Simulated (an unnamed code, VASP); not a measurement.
## MoS2 in two plane-wave programs

One calculation is typed for both programs; each brings its own data sets. How far apart do they land? The cell is taken from a series of runs on this material, whose earlier steps may have relaxed, scaled, displaced or heated it; both programs get it as it stands.

Calculated with the unnamed code; plane waves, with VASP 6.6.1 beside it; PBEsol.

## 1. Starting point

The cell holds 3 atoms: 1 Mo and 2 S. Its edges and angles: a = 3.268 Å, b = 3.268 Å, c = 29.504 Å, α = 90.0°, β = 90.0°, γ = 120.0°. Vacuum lies along c.

## 2. The unnamed code: zone-centre phonons, PBEsol

The unnamed code runs on its PAW soft_1 files.

Second derivatives magnify differences that forces hide, and they need a tight electronic threshold.

File input.yaml:

```yaml
crystal:
  lattice:
    - [3.2676415726, 0.0, 0.0]
    - [-1.6338207863, 2.8298606123, 0.0]
    - [0.0, 0.0, 29.504]
  atoms:
    - { symbol: Mo, position: [0.0, 0.0, 0.3389370933] }
    - { symbol: S, position: [0.3333333333, 0.6666666667, 0.3904598853] }
    - { symbol: S, position: [0.6666666667, 0.3333333333, 0.2874143013] }
  periodic: [true, true, false]
kpoints:
  mp_grid: { grid: [15, 15, 1] }
hamiltonian:
  xc: pbesol
  pseudopotentials: { kind: paw, paw: { folder: soft_1 }, xc_functional: pbe }
scf:
  occupations: { method: methfessel_paxton, width: 0.2 }
output:
  eigenvalues: true
phonons:
  method: dfpt
```

Launch:

```bash
$ dft run input.yaml --threads 4 --pin off --max-ram 16384MiB --backend cpu --events-out ev --progress --plain --runs-dir out
```

Numbers of over 12 decimals in the logs are rounded to 6 here.

Log:

```text
Warning: crystal.symmetry: narrowed to the stabiliser of the run's FFT grids — unitary ops 12 → 6. A phonons.method: dfpt run fills in the rows of the dynamical matrix that it does not solve by its symmetry operations, which is exact only for operations that map its FFT grids onto themselves: filled in by any other, the frequencies could depend on the order in which like atoms are typed, or, by more than the grids' own error, on where the crystal sits among the grids' points. Excluded: 6 operations. The run can therefore solve more perturbations, solve them on more k-points, or both, and cost more. [rest of the remark cut]
Engine: dft, aarch64-unknown-linux-gnu
Pseudopotentials: kind: paw
Pseudopotential: Mo, paw, valence charge 14, recommended cutoff 420 eV (normal), soft_1/Mo.paw
Pseudopotential: S, paw, valence charge 6, recommended cutoff 420 eV (normal), soft_1/S.paw
Functional definition: PBEsol
  exchange = pbesol_x
  correlation = pbesol_c
Crystal: 3 atoms, lattice volume = 272.823 Å³
Basis set: ecut = 420 eV, 5439 PW (Γ), exchange–correlation on 48×48×400 points (8 copies of the dense FFT grid, shifted against one another)
Bands: 17, of which v1, the nominal top of the filled ones, is band 13 counted from 1 (12 counted from 0)
Symmetry: 12 space group operations
k-points: 64 of 225 (irreducible under 2 space group operations, time reversal used)
Non-local potential: Mo, projectors of the file, l = 0: 3, l = 1: 2, l = 2: 2, l = 3: 1
Non-local potential: S, projectors of the file, l = 0: 2, l = 1: 2, l = 2: 1
PAW form: soft (Blöchl's): semilocal exchange-correlation on the pseudo side does not see the compensation charge
PAW frozen core: Mo, regenerated for the run's functional, and the local potential with it (the file was generated under x = pbe(κ = 0.804, μ = 0.219515), c = pbe(β = 0.066725))
PAW frozen core: S, regenerated for the run's functional, and the local potential with it (the file was generated under x = pbe(κ = 0.804, μ = 0.219515), c = pbe(β = 0.066725))
PAW one-centre angular grid: Mo, 590 points (default); XC on 64 Gauss nodes
PAW one-centre angular grid: S, 110 points (default); XC on 64 Gauss nodes
Initial density: superposition of atomic densities (neutral atoms: chi_scale 0, normalization atom)
Initial wavefunctions: pseudopotential atomic-orbital guess
Functional: x = pbesol(κ = 0.804, μ = 0.123457), c = pbesol(β = 0.046)
SCF iter   1: F=—  HF=-6670.921719 eV  |F-HF|=—  |Δ(HF+E_count)|=         —  Δρ=4.10e-2  dr2=7.72e0  ethr=3.10e-3  ⟨swp⟩=15.1  Hψ=11356  notcnv=0
preconditioner: auto → LDOS  [insulator: Δε(μ)=0.166 eV  Ē_g=8.678 eV  σ=0.200 eV  W_gap=0.63  n_scr=16 (ndim 8)  ℏωp=9.5 eV  f_vac=0.759  D(μ)=0.71/eV (n_scr^D=6)  ε∞_Penn≈2.2  β→1.0]
SCF iter   2: F=—  HF=-6671.077508 eV  |F-HF|=—  |Δ(HF+E_count)|=   1.56e-1  S|Δr|=    0.00e0  Δρ=5.12e-2  dr2=1.38e1  ethr=3.10e-3  ⟨swp⟩=5.5  Hψ=4191  notcnv=0
SCF iter   3: F=—  HF=-6669.241164 eV  |F-HF|=—  |Δ(HF+E_count)|=    1.84e0  S|Δr|=    0.00e0  Δρ=5.32e-3  dr2=1.49e-1  ethr=3.10e-3  ⟨swp⟩=3.9  Hψ=3242  notcnv=0
SCF iter   4: F=—  HF=-6669.220922 eV  |F-HF|=—  |Δ(HF+E_count)|=   2.02e-2  S|Δr|=    0.00e0  Δρ=2.10e-3  dr2=1.37e-2  ethr=5.75e-4  ⟨swp⟩=3.5  Hψ=2519  notcnv=0
SCF iter   5: F=—  HF=-6669.218020 eV  |F-HF|=—  |Δ(HF+E_count)|=   2.90e-3  S|Δr|=    0.00e0  Δρ=8.34e-4  dr2=3.60e-3  ethr=5.27e-5  ⟨swp⟩=3.8  Hψ=2633  notcnv=0
SCF iter   6: F=—  HF=-6669.217692 eV  |F-HF|=—  |Δ(HF+E_count)|=   3.28e-4  S|Δr|=    0.00e0  Δρ=1.20e-4  dr2=6.15e-5  ethr=1.39e-5  ⟨swp⟩=3.0  Hψ=1719  notcnv=0
SCF iter   7: F=—  HF=-6669.217703 eV  |F-HF|=—  |Δ(HF+E_count)|=   1.07e-5  S|Δr|=    0.00e0  Δρ=4.96e-5  dr2=1.48e-5  ethr=2.36e-7  ⟨swp⟩=3.8  Hψ=2629  notcnv=0
SCF iter   8: F=—  HF=-6669.217707 eV  |F-HF|=—  |Δ(HF+E_count)|=   4.47e-6  S|Δr|=    0.00e0  Δρ=2.17e-5  dr2=3.17e-6  ethr=5.70e-8  ⟨swp⟩=1.8  Hψ=1420  notcnv=0
SCF iter   9: F=—  HF=-6669.217703 eV  |F-HF|=—  |Δ(HF+E_count)|=   3.78e-6  S|Δr|=    0.00e0  Δρ=3.53e-6  dr2=2.92e-8  ethr=1.22e-8  ⟨swp⟩=3.5  Hψ=2382  notcnv=0
SCF iter  10: F=—  HF=-6669.217576 eV  |F-HF|=—  |Δ(HF+E_count)|=   1.28e-4  S|Δr|=    0.00e0  Δρ=1.07e-6  dr2=2.28e-9  ethr=1.12e-10  ⟨swp⟩=4.0  Hψ=2950  notcnv=0
SCF iter  11: F=—  HF=-6669.217576 eV  |F-HF|=—  |Δ(HF+E_count)|=  5.53e-10  S|Δr|=    0.00e0  Δρ=4.72e-7  dr2=7.58e-10  ethr=8.77e-12  ⟨swp⟩=3.3  Hψ=2482  notcnv=0
SCF iter  12: F=—  HF=-6669.217576 eV  |F-HF|=—  |Δ(HF+E_count)|=  4.00e-11  S|Δr|=    0.00e0  Δρ=1.17e-7  dr2=4.47e-11  ethr=2.92e-12  ⟨swp⟩=3.1  Hψ=2302  notcnv=0
SCF iter  13: F=-6669.217576 eV  HF=-6669.217576 eV  |F-HF|=2.82e-11  |Δ(HF+E_count)|=  1.32e-10  S|Δr|=    0.00e0  Δρ=3.34e-8  dr2=7.27e-12  ethr=1.00e-12  ⟨swp⟩=15.4  Hψ=9763  notcnv=0
SCF 1 converged in 13 iterations: F = -6669.217576 eV  dr2 = 7.27e-12
  greatest PAW one-centre occupation: 0.999 electrons in one spin orbital (limit 2), on the Mo atom at site 0 (counted from 0), in its partial waves of l = 0
DFPT response loops at Γ: preconditioner auto → none (partly filled bands, converged f_vac=0.767); β = 0.50; Broyden in place of MSR1
SCF converged after 13 iterations
Stability not checked: this state was not tested for a lower state beside it, because cold or Methfessel-Paxton smearing, or corrected tetrahedra, fill the levels in a way that the test cannot read (fill_not_monotonic; see scf.lower_state_search)
Free energy (F): -6669.217576 eV
Harris-Foulkes:  -6669.217576 eV  (|F-HF|=2.82e-11)
Internal energy: -6669.222569 eV  (E = F + TS)
E sigma→0 (E₀):  -6669.218824 eV
Entropy (-TS):   0.004993 eV (1.664 meV/atom)
Fermi energy:    -5.155269 eV
Step filling:    the computed levels leave a gap of 0.0517 eV = 0.3 smearing widths at the electron count; against every level under it full and every level over it empty, smearing changes F+E_penalty+E_count by +1.297 meV and its σ→0 estimate by +0.049 meV
--- Per-component energies (eV) ---
  E_band       = -577.122305
  E_kinetic    = 631.085515
  E_local      = -41327.615434  (includes V_loc(G=0)·N_el)
  E_nonlocal   = 219.190333
  E_hartree    = 20231.338805
  E_xc         = -350.086736
  E_vxc        = -382.840496  (∫ρ·V_xc dr)
  E_paw        = -4338.471133  (= ΣΔE_a)
  E_vpaw       = -179.620201  (= ΣTr[D̂ρ^β])
  E_aug_tail   = 0.000045  (compensation charges beyond the density's cutoff)
  E_ewald      = 18265.002837
  E_core_change = 0.333199  (= ΣΔE_core)
  E_smearing   = 0.004993  (= −TS)
  E_closure    = 0.000000  (closes the sum)
  Σ components = -6669.217576   (vs F -6669.217576, Δ=0.00e0)
--- Band table (eV; the first three rows and the last of 64) ---
  k-point 0: bands = [... 9 lower, -7.8536, -6.2243, -6.2243, -5.6955, -5.6468, -5.6468, -1.9174, -1.9174]
  k-point 1: bands = [... 9 lower, -7.6668, -6.6879, -6.5348, -5.8838, -5.3366, -5.2681, -2.1700, -1.9622]
  k-point 2: bands = [... 9 lower, -7.6805, -7.2814, -6.9541, -6.0152, -4.9333, -4.9233, -2.6259, -2.0466]
  k-point 63: bands = [... 9 lower, -9.2824, -9.0093, -7.8977, -5.4804, -4.8733, -3.8915, -2.9079, -1.1893]
--- Phonons (Γ-DFPT): 6 representative perturbations + reference, on 64 of 225 k-points (Σ response iterations 32) ---
  ASR residual: 1.181e-4 → 0.000e0 eV/Å²; symmetrization residual: 7.753e-6 eV/Å²
  The last average, over the group as it would stand without the narrowing to the FFT grids, took up to 1.141e-6 eV/Å² of the zone centre's force constants
  ASR residual per site (eV/Å²): 1.18e-4 3.73e-5 3.50e-5
  Γ frequencies (cm⁻¹): 0.00 0.00 0.00 210.05 210.05 259.28 259.28 353.91 391.81
  non-analytic LO–TO correction: not included (Born effective charges unavailable; polar crystals: no LO–TO splitting at Γ)
```

It took 58 s on 4 threads of Arm Neoverse V2, shared host; peak memory 1.3 GiB.

(Part 1 of 2 ends here.)

[Lines on the potential files, build, host, timing and source positions are cut from VASP's logs without a mark.]

[Logs are printed without paths, hosts, clocks, repeated set-up lines and the standing remarks that a program may print on its own settings, such as how far it seeks lower states.]

[Hosts, paths, dates, database ids (printed as entryN), source tags and the programs' standing remarks are cut or masked in the printed files.]

[VASP runs that did not converge can be left out without a line of their own.]
